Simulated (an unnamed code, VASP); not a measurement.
# Cross-check of KBaCeBiO6 between VASP and the unnamed code

One calculation is typed for both programs; each brings its own data sets. How far apart do they land? The cell is taken from a series of runs on this material, whose earlier steps may have relaxed, scaled, displaced or heated it; both programs get it as it stands.

Calculated with the unnamed code; plane waves, with VASP 6.6.1 beside it; HSE06 form with 60 % exact exchange, screening 0.2078 1/A.

In doubt: one-shot GW on d or f shells is unsure (step 3), so the values of those runs are not to be relied on.

## 1. Set-up

The structure is cubic, space group F-43m (No. 216). Conventional cell: a = 8.728 Å, b = 8.728 Å, c = 8.728 Å, α = 90.00°, β = 90.00°, γ = 90.00°. K has 12 O at 3.09 Å nearest. Nearest to Ba lie 12 O at 3.09 Å. Nearest to Ce lie 6 O at 2.22 Å. Nearest to Bi lie 6 O at 2.14 Å. Nearest to O lie 1 Bi at 2.14 Å and 1 Ce at 2.22 Å and 2 Ba at 3.09 Å and 2 K at 3.09 Å. Farther neighbours and most contacts between anions are not listed.

Structure file:

```cif
data_structure
_symmetry_space_group_name_H-M 'P 1'
_symmetry_Int_Tables_number 1
_cell_length_a 6.1716
_cell_length_b 6.1716
_cell_length_c 6.1716
_cell_angle_alpha 60.000
_cell_angle_beta 60.000
_cell_angle_gamma 60.000
_cell_volume 166.22
loop_
_atom_site_label
_atom_site_type_symbol
_atom_site_fract_x
_atom_site_fract_y
_atom_site_fract_z
_atom_site_occupancy
K1 K 0.75000 0.75000 0.75000 1
Ba2 Ba 0.25000 0.25000 0.25000 1
Ce3 Ce 0.50000 0.50000 0.50000 1
Bi4 Bi 0.00000 0.00000 0.00000 1
O5 O 0.75466 0.24534 0.24534 1
O6 O 0.24534 0.75466 0.75466 1
O7 O 0.75466 0.75466 0.24534 1
O8 O 0.24534 0.24534 0.75466 1
O9 O 0.24534 0.75466 0.24534 1
O10 O 0.75466 0.24534 0.75466 1
```

## 2. VASP: G0W0 gap, HSE06 form with 60 % exact exchange, screening 0.2078 1/A

Quasiparticle shifts depend on high empty states and on the cores, so they are the hardest test of two PAW sets.

Lines of VASP's logs that name or quote its potential files are left out.

The run reads the wave functions of an earlier VASP run, which isn't shown here.

Contents of INCAR:

```
SYSTEM = KBaCeBiO6
PREC = Accurate
ENCUT = 440
ISMEAR = 0
SIGMA = 0.01
LREAL = .FALSE.
LHFCALC = .TRUE.
AEXX = 0.6
GGA = PE
HFSCREEN = 0.2078
LASPH = .TRUE.
NBANDS = 735
PRECFOCK = Fast
ALGO = EVGW0
NELMGW = 1
ENCUTGW = 150
NOMEGA = 64
NBANDSGW = 50
LWAVE = .FALSE.
LCHARG = .FALSE.
```

Contents of POSCAR:

```
KBaCeBiO6
1.0
    0.0000000000      4.3639834000      4.3639834000
    4.3639834000      0.0000000000      4.3639834000
    4.3639834000      4.3639834000      0.0000000000
K Ba Ce Bi O
1 1 1 1 6
Direct
    0.7500000000      0.7500000000      0.7500000000
    0.2500000000      0.2500000000      0.2500000000
    0.5000000000      0.5000000000      0.5000000000
    0.0000000000      0.0000000000      0.0000000000
    0.7546644600      0.2453355400      0.2453355400
    0.2453355400      0.7546644600      0.7546644600
    0.7546644600      0.7546644600      0.2453355400
    0.2453355400      0.2453355400      0.7546644600
    0.2453355400      0.7546644600      0.2453355400
    0.7546644600      0.2453355400      0.7546644600
```

Contents of KPOINTS:

```
Automatic mesh
0
Gamma
2 2 2
0 0 0
```

PAW data sets: K_sv_GW, Ba_sv_GW, Ce_GW, Bi_d_GW and O_GW (PBE family, release 64).

Command:

```console
$ export OMP_NUM_THREADS=3
$ mpirun -np 1 vasp_std
```

Numbers of over 12 decimals in the logs are rounded to 6 here.

Output:

```text
[banner, memory and clock lines left out]
running    1 mpi-ranks, on    1 nodes
 distrk:  each k-point on    1 cores,    1 groups
 distr:  one band on    1 cores,    1 groups
 Offloading initialized ...    1 GPUs detected
 POSCAR found type information on POSCAR K BaCeBiO
 POSCAR found :  5 types and      10 ions
|                                                                             |
|           W    W    AA    RRRRR   N    N  II  N    N   GGGG   !!!           |
|           W    W   A  A   R    R  NN   N  II  NN   N  G    G  !!!           |
|           W    W  A    A  R    R  N N  N  II  N N  N  G       !!!           |
|           W WW W  AAAAAA  RRRRR   N  N N  II  N  N N  G  GGG   !            |
|           WW  WW  A    A  R   R   N   NN  II  N   NN  G    G                |
|           W    W  A    A  R    R  N    N  II  N    N   GGGG   !!!           |
|                                                                             |
|     The default for ENCUTGWSOFT is different in this version of VASP.       |
|     please manually set ENCUTGWSOFT =150 in the INCAR file.                 |
|                                                                             |

 LDA part: xc-table for (Slater+PW92), standard interpolation
 found WAVECAR, reading the header
 POSCAR, INCAR and KPOINTS ok, starting setup
 FFT: planning ... GRIDC
 FFT: planning ... GRID_SOFT
 FFT: planning ... GRID
 reading WAVECAR
 the WAVECAR file was read successfully
 initial charge from wavefunction

 The Fermi energy was updated, please check that it is located mid-gap
 values below the HOMO (VB) or above the LUMO (CB) will cause erroneous energies
 E-fermi :   2.8370

 calculate exact exchange contribution
 the WAVEDER file was read successfully
energies w=
    0.000    0.000    2.094    0.000    4.184    0.000    6.265    0.000
    8.334    0.000   10.386    0.000   12.420    0.000   14.433    0.000
   16.422    0.000   18.387    0.000   20.326    0.000   22.240    0.000
   24.128    0.000   25.992    0.000   27.833    0.000   29.652    0.000
   31.452    0.000   33.234    0.000   35.001    0.000   36.756    0.000
   38.501    0.000   40.240    0.000   41.976    0.000   43.712    0.000
   45.452    0.000   47.200    0.000   48.959    0.000   50.734    0.000
   52.530    0.000   54.351    0.000   56.202    0.000   58.089    0.000
   60.018    0.000   61.995    0.000   64.029    0.000   66.125    0.000
   68.294    0.000   70.545    0.000   72.888    0.000   75.337    0.000
   77.905    0.000   80.608    0.000   83.463    0.000   86.493    0.000
   89.722    0.000   93.176    0.000   96.891    0.000  100.905    0.000
  105.267    0.000  110.031    0.000  115.268    0.000  121.062    0.000
  127.517    0.000  134.763    0.000  142.968    0.000  152.345    0.000
  163.175    0.000  175.833    0.000  190.830    0.000  208.884    0.000
  231.033    0.000  258.838    0.000  294.755    0.000  342.893    0.000
 responsefunction array rank=     701
 LDA part: xc-table for (Slater+PW92), standard interpolation

 allocating  64 responsefunctions rank=   701
 shmem allocating  64 responsefunctions rank=   701
 response function shared by NCSHMEM nodes    1
 Doing            64  frequencies on each core in blocks of            64
NQ=   1    0.0000    0.0000    0.0000,
|.........|.........|.........|.........|.........|.........|.........|.........
 performed        686000 updates of chi_q(r,r)
 total number of BLAS operations       2697.58 Gflops
NQ=   2    0.5000    0.0000    0.0000,
|.........|.........|.........|.........|.........|.........|.........|.........
 performed       1739000 updates of chi_q(r,r)
 total number of BLAS operations       6828.07 Gflops
NQ=   3    0.5000    0.5000    0.0000,
|.........|.........|.........|.........|.........|.........|.........|.........
 performed       2719000 updates of chi_q(r,r)
 total number of BLAS operations      10583.11 Gflops
 resolving degeneracies of screened two electron integrals

 calculate QP shifts <psi_nk| G(iteration)W_0 |psi_nk>: iteration 1
 entering main loop
```

Parts of OUTCAR (step 2):

```text
ion  position               nearest neighbor table
   1  0.750  0.750  0.750-
   2  0.250  0.250  0.250-
   3  0.500  0.500  0.500-   5 2.22   6 2.22   7 2.22   8 2.22   9 2.22  10 2.22
   4  0.000  0.000  0.000-   5 2.14   6 2.14   7 2.14   8 2.14   9 2.14  10 2.14
   5  0.755  0.245  0.245-   4 2.14   3 2.22
   6  0.245  0.755  0.755-   4 2.14   3 2.22
   7  0.755  0.755  0.245-   4 2.14   3 2.22
   8  0.245  0.245  0.755-   4 2.14   3 2.22
   9  0.245  0.755  0.245-   4 2.14   3 2.22
  10  0.755  0.245  0.755-   4 2.14   3 2.22

  LATTYP: Found a face centered cubic cell.
 ALAT       =     8.7279668000

 Subroutine GETGRP returns: Found 24 space group operations
 (whereof 24 operations were pure point group operations)

The static configuration has the point symmetry T_d .

 Found      3 irreducible k-points:

   k-points           NKPTS =      3   k-points in BZ     NKDIM =      8   number of bands    NBANDS=    735

   dimension x,y,z NGX =    42 NGY =   42 NGZ =   42
   dimension x,y,z NGXF=    84 NGYF=   84 NGZF=   84

   ENCUT  =  440.0 eV  32.34 Ry    5.69 a.u.  10.56 10.56 10.56*2*pi/ulx,y,z

   NELECT =      84.0000    total number of electrons

  energy-cutoff  :      440.00
  volume of cell :      166.22
      direct lattice vectors                 reciprocal lattice vectors
     0.000000000  4.363983400  4.363983400    -0.114574221  0.114574221  0.114574221
     4.363983400  0.000000000  4.363983400     0.114574221 -0.114574221  0.114574221
     4.363983400  4.363983400  0.000000000     0.114574221  0.114574221 -0.114574221

 k-points in reciprocal lattice and weights: Automatic mesh
   0.00000000  0.00000000  0.00000000       0.125
   0.50000000  0.00000000  0.00000000       0.500
   0.50000000  0.50000000  0.00000000       0.375

 E-fermi :   2.8370

 QP shifts <psi_nk| G(iteration)W_0 |psi_nk>: iteration 1
 for sc-GW calculations column KS-energies equals QP-energies in previous step
 and V_xc(KS)=  KS-energies - (<T + V_ion + V_H > + <T+V_H+V_ion>^1  + <V_x>^1)
 k-point   1 :       0.0000    0.0000    0.0000
  band No.  KS-energies  QP-energies   sigma(KS)   V_xc(KS)     V^pw_x(r,r')   Z            occupation Imag(sigma)
    ...
     39      -0.5981       0.5080     -20.2123     -21.5745     -23.8502       0.8120       2.0000       0.5747
     40       0.2354       1.4213     -20.9766     -22.4382     -24.9969       0.8114       2.0000       0.5836
     41       0.2354       1.4213     -20.9766     -22.4382     -24.9969       0.8114       2.0000       0.5836
     42       0.2354       1.4213     -20.9766     -22.4382     -24.9969       0.8114       2.0000       0.5836
     43       6.1140       6.8170     -15.6971     -16.5256     -12.8779       0.8485       0.0000      -0.2886
     44       7.7033       7.8377     -10.1232     -10.2988      -2.2640       0.7654       0.0000      -1.0544
     45       7.8723       8.0712     -10.4757     -10.7361      -2.6896       0.7641       0.0000      -1.0575
     46       7.8723       8.0712     -10.4757     -10.7361      -2.6896       0.7641       0.0000      -1.0575
    ...

 k-point   2 :       0.5000    0.0000    0.0000
  band No.  KS-energies  QP-energies   sigma(KS)   V_xc(KS)     V^pw_x(r,r')   Z            occupation Imag(sigma)
    ...
     39      -0.3732       0.7678     -20.3025     -21.7069     -24.1968       0.8125       2.0000       0.5959
     40      -0.2452       0.9373     -20.5267     -21.9852     -24.5807       0.8108       2.0000       0.6102
     41       0.4015       1.3530     -20.5155     -21.6697     -23.3902       0.8244       2.0000       0.4479
     42       0.4015       1.3530     -20.5155     -21.6697     -23.3902       0.8244       2.0000       0.4479
     43       6.2113       6.9134     -14.3009     -15.1656      -9.9238       0.8120       0.0000      -0.4902
     44       7.7023       7.8389     -10.1227     -10.3005      -2.2811       0.7684       0.0000      -1.0515
     45       7.8372       8.0358     -10.3976     -10.6566      -2.6396       0.7664       0.0000      -1.0477
     46       7.8372       8.0358     -10.3976     -10.6566      -2.6396       0.7664       0.0000      -1.0477
    ...

 k-point   3 :       0.5000    0.5000    0.0000
  band No.  KS-energies  QP-energies   sigma(KS)   V_xc(KS)     V^pw_x(r,r')   Z            occupation Imag(sigma)
    ...
     39      -0.5931       0.4172     -19.8094     -21.0437     -23.2759       0.8184       2.0000       0.5508
     40      -0.4927       0.5773     -20.1433     -21.4544     -23.7342       0.8161       2.0000       0.5623
     41      -0.4927       0.5773     -20.1433     -21.4544     -23.7342       0.8161       2.0000       0.5623
     42       0.2101       1.3899     -20.9217     -22.3758     -24.9296       0.8114       2.0000       0.5834
     43       5.2726       6.0279     -15.8854     -16.7746     -13.1440       0.8495       0.0000      -0.2626
     44       7.7043       7.8405     -10.1279     -10.3064      -2.2846       0.7629       0.0000      -1.0521
     45       7.7090       7.9949     -10.5329     -10.9019      -3.2122       0.7746       0.0000      -0.9744
     46       7.7556       7.9877     -10.4317     -10.7325      -2.8412       0.7713       0.0000      -1.0157
    ...
```

This run has no spin polarisation, so a moment on Ce, if there is one, isn't seen.

## Going back to the frequency grid

The frequency grid of VASP's run of step 2 drew no warning, which doesn't mean that it is fine enough. With NOMEGA = 64 and the range left to VASP, the grid reaches 343 eV, and near 10 eV its points lie 2.05 eV apart. A coarse grid also brings a wide broadening, because the default CSHIFT goes as OMEGAMAX/NOMEGA, and that shifts the quasiparticle levels.

The rerun takes more frequencies, sets the end of the grid's dense part (OMEGAMAX), and fixes CSHIFT so that grid and broadening can be tested one at a time. After a fresh ground state and empty bands, the GW step runs with these changes:

```diff
-NOMEGA = 64
+NOMEGA = 384
+MAXMEM = 1400
+OMEGAMAX = 30
+CSHIFT = 0.2
```

MAXMEM only caps each rank's memory. Started by `mpirun -np 21 vasp_std`, it gives these band edges in OUTCAR:

```text
 k-point   1 :       0.0000    0.0000    0.0000
  band No.  KS-energies  QP-energies   sigma(KS)   V_xc(KS)     V^pw_x(r,r')   Z            occupation Imag(sigma)
    ...
     42       0.2354       1.5781     -20.7413     -22.4382     -24.9969       0.7912       2.0000       0.0332
    ...
 k-point   3 :       0.5000    0.5000    0.0000
  band No.  KS-energies  QP-energies   sigma(KS)   V_xc(KS)     V^pw_x(r,r')   Z            occupation Imag(sigma)
    ...
     43       5.2726       5.9192     -16.0026     -16.7746     -13.1440       0.8377       0.0000      -0.0154
```

One finer run alone wouldn't show convergence, so it is part of a series:

| run | NOMEGA | OMEGAMAX (eV) | CSHIFT (eV) | spacing near 10 eV (eV) | gap (eV) |
| --- | --- | --- | --- | --- | --- |
| first run | 64 | default | default | 2.05 | 4.607 |
| the same again | 64 | default | default | 2.05 | 4.607 |
| test | 192 | 30 | 0.4 | 0.31 | 4.342 |
| test | 192 | 30 | 0.2 | 0.31 | 4.351 |
| rerun | 384 | 30 | 0.2 | 0.15 | 4.341 |

Doubling the grid from 192 to 384 points moves the gap by 10 meV. Halving the broadening from 0.4 to 0.2 eV moves it by 9 meV. The rerun is thus converged in the frequency integration to about 0.02 eV. The first run was on 1 × NVIDIA H100 80GB HBM3 (shared with other runs) with 1 MPI rank × 3 threads of AMD EPYC 7R13 (Zen 3), shared host. The new runs used another build of VASP 6.6.1, on 21 MPI ranks of AMD EPYC (Zen 5) in a virtual machine, shared host.

The quasiparticle gap on this mesh is 4.34 eV, not 4.61 eV: the first grid put it 0.27 eV (6 %) too high. The smallest direct gap goes from 4.64 to 4.37 eV. Anything else that rests on VASP's first quasiparticle levels still carries the first grid's error. Convergence in the bands, the response cutoff and the k mesh is a separate matter, which this test doesn't settle.

(Part 1 of 2 ends here.)

[Lines on the potential files, build, host, timing and source positions are cut from VASP's logs without a mark.]

[Logs are printed without paths, hosts, clocks, repeated set-up lines and the standing remarks that a program may print on its own settings, such as how far it seeks lower states.]

[Hosts, paths, dates, database ids (printed as entryN), source tags and the programs' standing remarks are cut or masked in the printed files.]

[VASP runs that did not converge can be left out without a line of their own.]
